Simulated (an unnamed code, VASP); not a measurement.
**Two plane-wave programs on MgSi2N2**

```
CELL_PARAMETERS angstrom
2.94756 1.70177 3.44276
-2.94756 1.70177 3.44276
0.00000 -3.40355 3.44276
ATOMIC_POSITIONS crystal
Mg 0.00000 0.00000 0.00000
Si 0.65630 0.65630 0.65630
Si 0.34370 0.34370 0.34370
N 0.18941 0.18941 0.18941
N 0.81059 0.81059 0.81059
```

Alike in both runs: functional PBE; k mesh 6 × 6 × 6; occupations gaussian, width 0.1 eV; no spin polarisation.

The unnamed code relaxed the structure, and its values are those at the end. VASP's run is a single point on that final structure, the one shown.

|  | VASP | unnamed code |
| --- | --- | --- |
| version | VASP 6.6.1 | unnamed code |
| potentials or method | VASP PAW PBE potentials, release 64 (Mg_sv, Si, N), cutoff 600 eV | scalar-relativistic, plane waves, PAW |
| valence electrons in the cell | 28 | 28 |

|  | VASP | unnamed code | unnamed code less VASP |
| --- | --- | --- | --- |
| gap on the k mesh at the Fermi level (eV) | 1.65 | 1.64 | -0.016 |
| least direct gap on the mesh (eV) | 1.68 | 1.67 | -0.013 |
| rms of the force components (eV/Å) | 0.037 | 0.008 | -0.0281 |

Noted on VASP's run: the cutoff is short for stress, so the pressure is rough.

A second look at the settings:

There is a fault in the input of the VASP run above. ENCUT = 600 eV leaves little margin over the default cutoff (ENMAX) of the Mg_sv potential. An incomplete basis shows most in the stress, where it acts as a false pressure (Pulay stress), and so also in a relaxed cell. The usual choice for stresses is about 1.3 times the largest ENMAX.

So the calculation was run again with this line in the INCAR, and nothing else changed:

```
ENCUT = 650
```

|  | first run | second run |
| --- | --- | --- |
| pressure (GPa) | 0.36 | 0.28 |
| gap on the k mesh (eV) | 1.65 | 1.65 |
| largest force on an atom (eV/Å) | 0.079 | 0.080 |

Here the changes are small in absolute terms, which could only be known by checking.

Both runs used VASP 6.6.1, the later one in a build with local bug fixes that don't change this comparison.

Launch commands:

- VASP: `mpirun -np 1 vasp_std > vasp.out`
- unnamed code: `dft run input.yaml --threads 1 --pin off --max-ram 2560MiB --backend cpu --events-out ev --progress --plain --runs-dir out`
